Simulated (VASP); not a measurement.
# Ir3Ru4: single point with PBE

The system is Ir3Ru4.

```
Ru Ir
1.0
     4.85681    0.00000    0.00000
     0.00000    4.85681    0.00000
     0.00000    0.00000    4.85681
Ru Ir
4 3
Direct
  0.50000 0.00000 0.00000
  0.00000 0.50000 0.00000
  0.00000 0.00000 0.50000
  0.50000 0.50000 0.50000
  0.00000 0.50000 0.50000
  0.50000 0.00000 0.50000
  0.50000 0.50000 0.00000
```

* Program: VASP 6.6.1
* Task: single point
* Functional: PBE
* Potentials or basis: VASP PAW PBE potentials, release 64 (Ru_pv, Ir)
* Cutoff: 520 eV
* k mesh: 4 × 4 × 4
* Occupations: gaussian, width 0.1 eV
* Spin: no spin polarisation
* Dipole correction: no
* Further INCAR settings: ALGO = Normal; EDIFF = 1e-06; NBANDS = 50

```
Pressure : 22.4 GPa
```

Levels at points of the mesh, in eV from the Fermi level:
| k point | band 37 | band 38 | band 39 | band 40 | band 41 | band 42 | band 43 | band 44 | band 45 | band 46 |
| --- | --- | --- | --- | --- | --- | --- | --- | --- | --- | --- |
| (0.00, 0.00, 0.00) | -0.26 | -0.21 | -0.21 | -0.21 | 0.81 | 0.81 | 1.12 | 1.12 | 1.12 | 2.10 |
| (0.50, 0.00, 0.00) | -0.75 | -0.36 | -0.33 | 0.14 | 0.14 | 0.34 | 0.34 | 0.73 | 0.73 | 1.10 |
| (0.50, 0.50, 0.00) | -1.50 | -1.48 | -1.48 | -1.18 | -1.18 | -0.08 | -0.01 | 0.20 | 0.30 | 0.30 |
| (0.50, 0.50, 0.50) | -1.99 | -1.99 | -1.99 | -1.21 | -1.21 | -0.87 | -0.87 | -0.87 | -0.81 | -0.81 |

It took 52 s on 1 thread of Intel(R) Xeon(R) Platinum 8259CL CPU @ 2.50GHz (Skylake/Cascade Lake) (shared host), peak memory 0.22 GiB.

Caveat: the bands computed are all filled at some k points, so no gap is given; spin-orbit coupling is left out, which moves the levels of the heavy elements.

A closer look at the VASP input:

The output of the VASP run above holds a warning:

```
Your highest band is occupied at some k-points! Unless you are
performing a calculation for an insulator or semiconductor, without
unoccupied bands, you have included TOO FEW BANDS!! Please increase
the parameter NBANDS in file INCAR to ensure that the highest band
is unoccupied at all k-points. It is always recommended to include
a few unoccupied bands to accelerate the convergence of
molecular-dynamics runs (even for insulators or semiconductors),
since the presence of unoccupied bands improves wavefunction
prediction and helps to suppress 'band-crossings'.
```

With 50 bands the highest one wasn't always empty. A run without an empty band can't tell whether further states should be occupied, and if they should, its results are off.

So the calculation was run again with this line in the INCAR, and nothing else changed:

```
NBANDS = 70
```

The warning no longer appears.

|  | first run | second run |
| --- | --- | --- |
| pressure (GPa) | 22.36 | 22.36 |

Here the values hardly move, which could only be known by checking.

Both runs used VASP 6.6.1, the later one in a build with local bug fixes. The second took 69 s on one core of an Intel Xeon 6975P-C, on a shared host.

The run was launched with:

```sh
cat potpaw_PBE.64/Ru_pv/POTCAR potpaw_PBE.64/Ir/POTCAR > POTCAR
mpirun -np 1 vasp_std > vasp.out
```
